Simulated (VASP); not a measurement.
**Which face does Rh expose?**

Aim: compare the low-index faces of Rh at one level of theory.

Main program and level: VASP 6.6.1; PBE; plane waves and PAW (Rh).

This is a report of a sequence of runs, with most program output left out.

**1. The starting structure**

Symmetry: Fm-3m, No. 225, cubic system. The conventional cell has a = 3.800 Å, b = 3.800 Å, c = 3.800 Å, α = 90.00°, β = 90.00°, γ = 90.00°. Nearest to Rh lie 12 Rh at 2.69 Å.

**2. The bulk reference, job relaxation, k-mesh 17×17×17**

The bulk crystal is relaxed first, so that the slabs are cut at this functional's lattice.

INCAR

```
SYSTEM = Rh
PREC = Accurate
ENCUT = 420
EDIFF = 1E-06
NELM = 120
ISMEAR = 1
SIGMA = 0.15
LREAL = .FALSE.
ALGO = Normal
GGA = PE
NBANDS = 10
LASPH = .TRUE.
LORBIT = 11
LWAVE = .FALSE.
LCHARG = .FALSE.
KPAR = 4
IBRION = 2
NSW = 30
ISIF = 3
EDIFFG = -0.01
POTIM = 0.4
```

POSCAR

```
Rh
1.0
    0.0000000000      1.9000000000      1.9000000000
    1.9000000000      0.0000000000      1.9000000000
    1.9000000000      1.9000000000      0.0000000000
Rh
1
Direct
    0.0000000000      0.0000000000      0.0000000000
```

KPOINTS

```
Automatic mesh
0
Gamma
17 17 17
0 0 0
```

Potentials, in the order of the species: Rh (PBE family, release 64).

Started as:

```bash
$ mpirun -np 4 vasp_std
```

The job ended after 12 s (4 MPI ranks of Intel Xeon Platinum 8259CL at 2.50GHz (Skylake/Cascade Lake), shared host; peak memory 0.54 GiB; 45 s of CPU time).

This run has no spin polarisation. Its electron count is odd, so without a moment it is a metal by construction. The run keeps the 48 symmetry operations of its start, so it cannot find a distortion of lower symmetry.

Step by step:

```
step  energy less that of the first step (eV)  largest force (eV/Å)  pressure (GPa)  volume (Å³)
   1                                   0.0000                0.0000            5.07        13.72
   2                                   0.0067                0.0000           -7.47        14.42
   3                                  -0.0040                0.0000           -0.14        13.98
   4                                  -0.0040                0.0000            0.12        13.97
   5                                  -0.0040                0.0000            0.11        13.97
```

```
conventional cell, symmetrised  before  after  change
                         a (Å)   3.800  3.823  +0.6 %
                         b (Å)   3.800  3.823  +0.6 %
                         c (Å)   3.800  3.823  +0.6 %
              volume (Å³/atom)   13.72  13.97  +1.8 %
```

Final coordinates:

```xyz
1
Lattice="0.0000 1.9116 1.9116 1.9116 0.0000 1.9116 1.9116 1.9116 0.0000" Properties=species:S:1:pos:R:3 pbc="T T T"
Rh    0.0000    0.0000    0.0000
```

This step gave:

```
electronic cycles                               : 29
electrons                                       : 9
free energy (TOTEN)                             : -7.279 eV
energy at zero smearing                         : -7.279 eV
Fermi energy                                    : 11.44 eV
labelled metallic, from the levels on this mesh : yes
```

The run ended after 5 ionic steps, 0.004 eV below its first step, once forces and stress met EDIFFG = -0.01.

Energy at zero smearing: -7.27940 eV.

**3. The bulk reference, job self-consistent run, k-mesh 21×21×21**

INCAR

```
SYSTEM = Rh
PREC = Normal
ENCUT = 320
EDIFF = 1E-06
NELM = 120
ISMEAR = 1
SIGMA = 0.15
LREAL = .FALSE.
ALGO = Fast
GGA = PE
NBANDS = 10
LASPH = .TRUE.
LORBIT = 11
LWAVE = .FALSE.
LCHARG = .FALSE.
KPAR = 4
```

POSCAR

```
Rh
1.0
    0.0000000000      1.9115929935      1.9115929935
    1.9115929935      0.0000000000      1.9115929935
    1.9115929935      1.9115929935      0.0000000000
Rh
1
Direct
    0.0000000000      0.0000000000      0.0000000000
```

KPOINTS

```
Automatic mesh
0
Gamma
21 21 21
0 0 0
```

Started as:

```bash
$ mpirun -np 4 vasp_std
```

The job ended after 3.4 s (4 MPI ranks; peak memory 0.44 GiB).

This step gave:

| Item | Value |
| --- | --- |
| electronic cycles | 12 |
| free energy (TOTEN) | -7.277 eV |
| energy at zero smearing | -7.277 eV |

Energy at zero smearing: -7.27747 eV.

The run ends at a pressure of -0.90 GPa.

**4. Surface relaxation, 7 atoms, face Rh(111)**

System of this step: Rh(111). The cell holds 7 atoms: 7 Rh. Its edges and angles: a = 2.703 Å, b = 2.703 Å, c = 28.244 Å, α = 90.0°, β = 90.0°, γ = 60.0°. It derives from Rh. 7 layers of fcc Rh, cut at this functional's lattice. Vacuum lies along c.

All atoms relax at the fixed cell.

INCAR

```
SYSTEM = Rh
PREC = Normal
ENCUT = 320
EDIFF = 1E-05
NELM = 120
ISMEAR = 1
SIGMA = 0.15
LREAL = .FALSE.
ALGO = Fast
GGA = PE
NBANDS = 39
LASPH = .TRUE.
LORBIT = 11
LWAVE = .FALSE.
LCHARG = .FALSE.
KPAR = 4
IBRION = 2
NSW = 40
ISIF = 2
EDIFFG = -0.03
POTIM = 0.4
MAXMIX = 40
```

POSCAR

```
Rh
1.0
    2.7034007371      0.0000000000      0.0000000000
    1.3517003686      2.3412137150      0.0000000000
    0.0000000000      0.0000000000     28.2439047525
Rh
7
Direct
    0.0000000000      0.0000000000      0.2655440200
    0.3333333300      0.3333333300      0.3436960100
    0.6666666700      0.6666666700      0.4218480100
    0.0000000000      0.0000000000      0.5000000000
    0.3333333300      0.3333333300      0.5781519900
    0.6666666700      0.6666666700      0.6563039900
    0.0000000000      0.0000000000      0.7344559800
```

KPOINTS

```
Automatic mesh
0
Gamma
15 15 1
0 0 0
```

Started as:

```bash
$ mpirun -np 4 vasp_std
```

Elapsed: 68 s, on 4 MPI ranks; peak memory 0.76 GiB.

The run keeps the 12 symmetry operations of its start, so it cannot find a distortion of lower symmetry.

The steps of the relaxation:

```
step  energy less that of the first step (eV)  largest force (eV/Å)
   1                                   0.0000                0.3364
   2                                  -0.0121                0.1977
   3                                  -0.0172                0.0677
   4                                  -0.0175                0.0993
   5                                  -0.0175                0.0866
   6                                  -0.0182                0.0386
   7                                  -0.0184                0.0413
   8                                  -0.0187                0.0326
   9                                  -0.0194                0.0233
```

The atoms that moved most (Å):

```
atom     dx     dy      dz  length
 Rh1  0.000  0.000   0.043   0.043
 Rh7  0.000  0.000  -0.043   0.043
 Rh5  0.000  0.000   0.019   0.019
 Rh3  0.000  0.000  -0.019   0.019
```

Final coordinates:

```cif
data_structure
_symmetry_space_group_name_H-M 'P 1'
_symmetry_Int_Tables_number 1
_cell_length_a 2.7034
_cell_length_b 2.7034
_cell_length_c 28.2439
_cell_angle_alpha 90.000
_cell_angle_beta 90.000
_cell_angle_gamma 60.000
_cell_volume 178.76
loop_
_atom_site_label
_atom_site_type_symbol
_atom_site_fract_x
_atom_site_fract_y
_atom_site_fract_z
_atom_site_occupancy
Rh1 Rh 0.00000 0.00000 0.26705 1
Rh2 Rh 0.33333 0.33333 0.34360 1
Rh3 Rh 0.66667 0.66667 0.42117 1
Rh4 Rh 0.00000 0.00000 0.50000 1
Rh5 Rh 0.33333 0.33333 0.57883 1
Rh6 Rh 0.66667 0.66667 0.65640 1
Rh7 Rh 0.00000 0.00000 0.73295 1
```

This step gave:

```
electronic cycles       : 59
electrons               : 63
free energy (TOTEN)     : -49.31 eV
energy at zero smearing : -49.31 eV
Fermi energy            : 3.945 eV
```

The run ended after 9 ionic steps, 0.019 eV below its first step, once the forces on the free atoms met EDIFFG = -0.03.

The program warns that the highest band is occupied in this run, so too few bands may distort its numbers.

**5. Vacuum level and density of states, 7 atoms, face Rh(111)**

A static run writes the electrostatic potential without exchange and correlation (LVHAR), which is flat in the vacuum and gives the level to count from. The dipole correction cancels the field that unlike faces would set up across the vacuum.

INCAR

```
SYSTEM = Rh
PREC = Normal
ENCUT = 320
EDIFF = 1E-06
NELM = 120
ISMEAR = 1
SIGMA = 0.15
LREAL = .FALSE.
ALGO = Fast
GGA = PE
NBANDS = 39
LASPH = .TRUE.
LORBIT = 11
LWAVE = .FALSE.
LCHARG = .TRUE.
KPAR = 4
IDIPOL = 3
LDIPOL = .TRUE.
DIPOL = 0.5 0.5 0.5
LVHAR = .TRUE.
LVACPOTAV = .TRUE.
NEDOS = 1500
```

POSCAR

```
Rh
1.0
    2.7034007371      0.0000000000      0.0000000000
    1.3517003686      2.3412137150      0.0000000000
    0.0000000000      0.0000000000     28.2439047525
Rh
7
Direct
    0.0000000000      0.0000000000      0.2670536724
    0.3333333300      0.3333333300      0.3436040969
    0.6666666700      0.6666666700      0.4211673008
    0.0000000000      0.0000000000      0.5000000000
    0.3333333300      0.3333333300      0.5788326992
    0.6666666700      0.6666666700      0.6563959031
    0.0000000000      0.0000000000      0.7329463276
```

KPOINTS is that of step 4.

Started as:

```bash
$ mpirun -np 4 vasp_std
```

Run time: 31 s. Hardware: 4 MPI ranks; peak memory 0.73 GiB; 2 min of CPU time.

This step gave:

| Item | Value |
| --- | --- |
| electronic cycles | 31 |
| Fermi energy | 3.944 eV |
| dipole moment | 0, 0, 0 e·Å |
| vacuum levels | 9.092, 9.092 eV |
| work functions of the upper and lower face | 5.148, 5.148 eV |

The planar average of the electrostatic potential oscillates, so the rows of the table below give means over windows of 2.24 Å about each position, cut where the curve ends. Its maxima inside the range that stand out by 2 % of the span (Å: eV): 8.6: -0.529, 10.8: -0.516, 13.0: -0.0272, 15.2: -0.0272, 17.5: -0.516, 19.6: -0.529. Its minima: 7.5: -21.4, 9.8: -21.7, 11.9: -21.7, 14.1: -21.7, 16.4: -21.7, 18.5: -21.7, 20.7: -21.4.

Zero at the Fermi level. Table of planar average of the electrostatic potential by height; means over each step:

```
height (Å)  planar average of the electrostatic potential (eV)
      1.12                                                5.15
      3.36                                                5.15
      5.60                                                3.92
      7.84                                               -11.2
     10.08                                               -11.5
     12.32                                               -11.3
     14.56                                               -11.3
     16.80                                               -11.5
     19.04                                               -11.7
     21.28                                               -8.71
     23.52                                                5.03
     25.76                                                5.15
     28.00                                                5.15
```

Density of states in the PAW spheres, an atom over height of the layer and energy from the Fermi level.

Values in states/eV, 22 rows by 7 columns, each cell a mean:
```
1.68 2.03 2.03 1.92 2.03 2.03 1.68
1.84 1.53 1.24 1.28 1.24 1.53 1.84
1.69 1.34 1.21 1.35 1.21 1.34 1.69
1.79 1.20 1.05 1.32 1.05 1.20 1.79
1.72 1.16 1.83 1.57 1.83 1.16 1.72
1.51 1.08 1.29 1.16 1.29 1.08 1.51
1.86 1.09 1.14 1.41 1.14 1.09 1.86
2.20 1.57 1.64 1.59 1.64 1.57 2.20
2.04 2.13 2.11 2.17 2.11 2.13 2.04
1.21 1.57 1.50 1.36 1.50 1.57 1.21
1.01 1.18 1.34 1.33 1.34 1.18 1.01
1.11 1.14 1.29 1.19 1.29 1.14 1.11
1.07 1.24 1.05 1.30 1.05 1.24 1.07
1.40 1.70 1.22 1.45 1.22 1.70 1.40
0.99 1.98 1.79 1.56 1.79 1.98 0.99
0.51 1.62 1.53 1.28 1.53 1.62 0.51
0.15 0.62 0.66 0.60 0.66 0.62 0.15
0.05 0.14 0.11 0.12 0.11 0.14 0.05
0.03 0.09 0.09 0.07 0.09 0.09 0.03
0.02 0.06 0.06 0.04 0.06 0.06 0.02
0.00 0.02 0.03 0.04 0.03 0.02 0.00
0.00 0.00 0.00 0.00 0.00 0.00 0.00
```
Columns: height of the layer (Å) from 7.5 to 20.7; rows upwards: energy from the Fermi level (eV) from -7.9 to 0.5.

Valence density in the ca plane at fractional y = 0.000, with atoms of Rh within 0.2 Å of it. It is the smooth field of the valence electrons, not physical close to the nuclei.

Ten steps, logarithmic in the rise over the least value, from '0' (0.0 e/Å³) to '9' (4.1 e/Å³), each cell a mean:
```
44333444446899754444333444456899752100000000
55444455445788654455444455445788642100000000
66544566544566544566544566544566432100000000
76545676544444444676555677544444421000000000
66545666544555444666545566544555431000000000
55444555445677644555444555545677532100000000
44433444446898754444433444446898742100000000
44333444446899854444333344457999852100000000
```
Columns run along c (16.0 Å, from fractional 0.34 to 0.91 of the cell), rows up along a (2.7 Å). Atoms in or near the plane, at fractional coordinates: Rh at (0.50, 0.00), Rh at (0.73, 0.00).

Only the dipole across the slab is computed (IDIPOL = 3); zeros along the plane are no results.

The map of layer states is cut here 0.5 eV above the Fermi level, so it leaves out the states above that.

The vacuum level lies 5.15 eV above the Fermi level at the upper face; both faces agree, as the slab has next to no dipole.

The program found no field-free point at its default tolerance, but its printed level agrees with the flat part of the planar average.

On this mesh the fine structure of the density of states is sampling noise, and high empty states may be cut by the number of bands.

**6. Relaxing the slab, 7 atoms, face Rh(100)**

INCAR

```
SYSTEM = Rh
PREC = Normal
ENCUT = 320
EDIFF = 1E-05
NELM = 120
ISMEAR = 1
SIGMA = 0.15
LREAL = .FALSE.
ALGO = Fast
GGA = PE
NBANDS = 39
LASPH = .TRUE.
LORBIT = 11
LWAVE = .FALSE.
LCHARG = .FALSE.
KPAR = 4
IBRION = 2
NSW = 40
ISIF = 2
EDIFFG = -0.03
POTIM = 0.4
MAXMIX = 40
```

POSCAR

```
Rh
1.0
    2.7034007371      0.0000000000      0.0000000000
    0.0000000000      2.7034007371      0.0000000000
    0.0000000000      0.0000000000     26.4695579610
Rh
7
Direct
    0.0000000000      0.0000000000      0.2833443600
    0.5000000000      0.5000000000      0.3555629100
    0.0000000000      0.0000000000      0.4277814500
    0.5000000000      0.5000000000      0.5000000000
    0.0000000000      0.0000000000      0.5722185500
    0.5000000000      0.5000000000      0.6444370900
    0.0000000000      0.0000000000      0.7166556400
```

KPOINTS

```
Automatic mesh
0
Gamma
11 11 1
0 0 0
```

Started as:

```bash
$ mpirun -np 4 vasp_std
```

The job ended after 63 s (4 MPI ranks; peak memory 0.72 GiB; 4.1 min of CPU time).

The run keeps the 16 symmetry operations of its start, so it cannot find a distortion of lower symmetry.

The steps of the relaxation:

```
step  energy less that of the first step (eV)  largest force (eV/Å)
   1                                   0.0000                0.5656
   2                                  -0.0325                0.3175
   3                                  -0.0422                0.0927
   4                                  -0.0423                0.1098
   5                                  -0.0440                0.0648
   6                                  -0.0445                0.0446
   7                                  -0.0446                0.0579
   8                                  -0.0452                0.0441
   9                                  -0.0466                0.0271
```

The atoms that moved most (Å):

```
atom     dx     dy      dz  length
 Rh1  0.000  0.000   0.062   0.062
 Rh7  0.000  0.000  -0.062   0.062
 Rh2  0.000  0.000  -0.016   0.016
 Rh6  0.000  0.000   0.016   0.016
 Rh5  0.000  0.000   0.012   0.012
 Rh3  0.000  0.000  -0.012   0.012
```

Final coordinates:

```cif
data_structure
_symmetry_space_group_name_H-M 'P 1'
_symmetry_Int_Tables_number 1
_cell_length_a 2.7034
_cell_length_b 2.7034
_cell_length_c 26.4696
_cell_angle_alpha 90.000
_cell_angle_beta 90.000
_cell_angle_gamma 90.000
_cell_volume 193.45
loop_
_atom_site_label
_atom_site_type_symbol
_atom_site_fract_x
_atom_site_fract_y
_atom_site_fract_z
_atom_site_occupancy
Rh1 Rh 0.00000 0.00000 0.28570 1
Rh2 Rh 0.50000 0.50000 0.35498 1
Rh3 Rh 0.00000 0.00000 0.42733 1
Rh4 Rh 0.50000 0.50000 0.50000 1
Rh5 Rh 0.00000 0.00000 0.57267 1
Rh6 Rh 0.50000 0.50000 0.64502 1
Rh7 Rh 0.00000 0.00000 0.71430 1
```

This step gave:

```yaml
electronic_cycles: 65
free_energy_toten: -48.74 eV
energy_at_zero_smearing: -48.74 eV
fermi_energy: 3.312 eV
```

The run ended after 9 ionic steps, 0.047 eV below its first step, once the forces on the free atoms met EDIFFG = -0.03.

**7. Vacuum level and density of states, 7 atoms, face Rh(100)**

INCAR

```
SYSTEM = Rh
PREC = Normal
ENCUT = 320
EDIFF = 1E-06
NELM = 120
ISMEAR = 1
SIGMA = 0.15
LREAL = .FALSE.
ALGO = Fast
GGA = PE
NBANDS = 39
LASPH = .TRUE.
LORBIT = 11
LWAVE = .FALSE.
LCHARG = .TRUE.
KPAR = 4
IDIPOL = 3
LDIPOL = .TRUE.
DIPOL = 0.5 0.5 0.5
LVHAR = .TRUE.
LVACPOTAV = .TRUE.
NEDOS = 1500
```

POSCAR

```
Rh
1.0
    2.7034007371      0.0000000000      0.0000000000
    0.0000000000      2.7034007371      0.0000000000
    0.0000000000      0.0000000000     26.4695579610
Rh
7
Direct
    0.0000000000      0.0000000000      0.2857019699
    0.5000000000      0.5000000000      0.3549762544
    0.0000000000      0.0000000000      0.4273256705
    0.5000000000      0.5000000000      0.5000000000
    0.0000000000      0.0000000000      0.5726743295
    0.5000000000      0.5000000000      0.6450237456
    0.0000000000      0.0000000000      0.7142980301
```

KPOINTS is that of step 6.

Started as:

```bash
$ mpirun -np 4 vasp_std
```

It took 26 s on 4 MPI ranks; peak memory 0.69 GiB.

This step gave:

```yaml
electronic_cycles: 29
vacuum_levels: 8.337, 8.337 eV
work_functions_of_the_upper_and_lower_face: 5.025, 5.025 eV
```

The planar average of the electrostatic potential oscillates, so the rows of the table below give means over windows of 1.88 Å about each position, cut where the curve ends. Its maxima inside the range that stand out by 2 % of the span (Å: eV): 8.5: -4.53, 10.4: -3.38, 12.2: -3.26, 14.2: -3.26, 16.1: -3.38, 18.0: -4.53. Its minima: 7.6: -17.8, 9.4: -18.3, 11.4: -18.1, 13.2: -18.1, 15.1: -18.1, 17.1: -18.3, 18.9: -17.8.

Zero at the Fermi level. Table of planar average of the electrostatic potential by height; means over each step:

height (Å), planar average of the electrostatic potential (eV) and a bar from the least value:
```
     0.94        5.0 ##############################
     2.82        5.0 ##############################
     4.70        5.0 ##############################
     6.58       -3.1 ################
     8.46      -12.0 
    10.34      -11.3 #
    12.22      -11.2 ##
    14.10      -11.2 ##
    15.98      -11.3 #
    17.86      -12.1 
    19.74       -4.8 #############
    21.62        4.9 ##############################
    23.50        5.0 ##############################
    25.38        5.0 ##############################
```

Density of states in the PAW spheres, an atom over height of the layer and energy from the Fermi level.

Values in states/eV, 22 rows by 7 columns, each cell a mean:
```
1.76 2.02 2.03 1.95 2.03 2.02 1.76
1.77 1.39 1.29 1.54 1.29 1.39 1.77
2.04 1.27 1.03 1.31 1.03 1.27 2.04
1.98 1.32 1.24 1.19 1.24 1.32 1.98
2.06 1.23 1.84 1.35 1.84 1.23 2.06
1.62 0.94 1.23 1.47 1.23 0.94 1.62
2.04 1.10 1.20 1.40 1.20 1.10 2.04
1.79 1.54 1.53 1.58 1.53 1.54 1.79
1.68 2.11 2.32 2.00 2.32 2.11 1.68
1.03 1.23 1.53 1.40 1.53 1.23 1.03
1.05 1.19 1.36 1.36 1.36 1.19 1.05
1.14 1.36 1.11 1.15 1.11 1.36 1.14
1.14 1.50 0.98 1.36 0.98 1.50 1.14
1.27 1.99 1.30 1.43 1.30 1.99 1.27
0.69 1.95 1.85 1.49 1.85 1.95 0.69
0.39 1.45 1.50 1.31 1.50 1.45 0.39
0.13 0.51 0.62 0.66 0.62 0.51 0.13
0.04 0.12 0.10 0.07 0.10 0.12 0.04
0.03 0.10 0.11 0.09 0.11 0.10 0.03
0.01 0.03 0.04 0.04 0.04 0.03 0.01
0.01 0.02 0.04 0.04 0.04 0.02 0.01
0.00 0.00 0.00 0.00 0.00 0.00 0.00
```
Columns: height of the layer (Å) from 7.6 to 18.9 (not evenly spaced); rows upwards: energy from the Fermi level (eV) from -7.9 to 0.5.

Valence density in the ca plane at fractional y = 0.000, with atoms of Rh within 0.2 Å of it. It is the smooth field of the valence electrons, not physical close to the nuclei.

Ten even steps from '0' (0.0 e/Å³) to '9' (4.2 e/Å³), each cell a mean:
```
73100001477410000026862000002587310000000000
32000001244210000013431000001343100000000000
11000000111100000001110000000111000000000000
00000000000000000000000000000000000000000000
10000000011000000001100000000011000000000000
21000000122100000012321000001232100000000000
52100001366310000025642000002465200000000000
84100002599510000137973100002698410000000000
```
Columns run along c (16.0 Å, from fractional 0.30 to 0.90 of the cell), rows up along a (2.7 Å). Atoms in or near the plane, at fractional coordinates: Rh at (0.43, 0.00), Rh at (0.57, 0.00), Rh at (0.71, 0.00).

The map of layer states is cut here 0.5 eV above the Fermi level, so it leaves out the states above that.

The vacuum level lies 5.02 eV above the Fermi level at the upper face; both faces agree, as the slab has next to no dipole.

The program found no field-free point at its default tolerance, but its printed level agrees with the flat part of the planar average.

On this mesh the fine structure of the density of states is sampling noise, and high empty states may be cut by the number of bands.

**A check: too few bands**

The log of the relaxation in step 4 has this warning:

```text
|               ----> ADVICE to this user running VASP <----                  |
|     Your highest band is occupied at some k-points! Unless you are          |
|     performing a calculation for an insulator or semiconductor, without     |
|     unoccupied bands, you have included TOO FEW BANDS!! Please increase     |
|     the parameter NBANDS in file INCAR to ensure that the highest band      |
|     is unoccupied at all k-points. It is always recommended to include      |
|     a few unoccupied bands to accelerate the convergence of                 |
|     molecular-dynamics runs (even for insulators or semiconductors),        |
|     since the presence of unoccupied bands improves wavefunction            |
|     prediction and helps to suppress 'band-crossings'.                      |
```

With 39 bands, the top one holds electrons at some k points. With no empty band above it, the run can't tell whether further states should hold some too. If they should, the Fermi level and all that follows from it are off.

The rerun has more bands. Changes to INCAR:

```diff
-NBANDS = 39
+NBANDS = 64
```

The runs of the test:

| run | bands | Fermi energy (eV) | wall time |
| --- | --- | --- | --- |
| first run | 39 | 3.945 | 68 s |
| the same again | 39 | 3.945 | 1.7 min |
| test | 56 | 3.942 | 2 min |
| rerun | 64 | 3.944 | 2.9 min |

The last two rows agree within 0.002 eV, so these results are converged in this setting to about that. The warning on the bands is gone from the rerun's log. The first run was on 4 MPI ranks of Intel Xeon Platinum 8259CL at 2.50GHz (Skylake/Cascade Lake), shared host. The new runs used another build of VASP 6.6.1, on 4 MPI ranks of AMD EPYC (Zen 3) in a virtual machine, shared host.

The Fermi energy goes from 3.945 to 3.944 eV. The other numbers above are still those of the first settings.

(Part 1 of 2 ends here.)

[Lines on the potential files, build, host, timing and source positions are cut from VASP's logs without a mark.]

[Logs are printed without paths, hosts, clocks, repeated set-up lines and the standing remarks that a program may print on its own settings, such as how far it seeks lower states.]

[Hosts, paths, dates, database ids (printed as entryN), source tags and the programs' standing remarks are cut or masked in the printed files.]

[Runs that stopped without an error message from VASP are left out.]

[In band tables of VASP the shares of atoms and orbitals are scaled to a sum of 1 inside the atoms' spheres.]
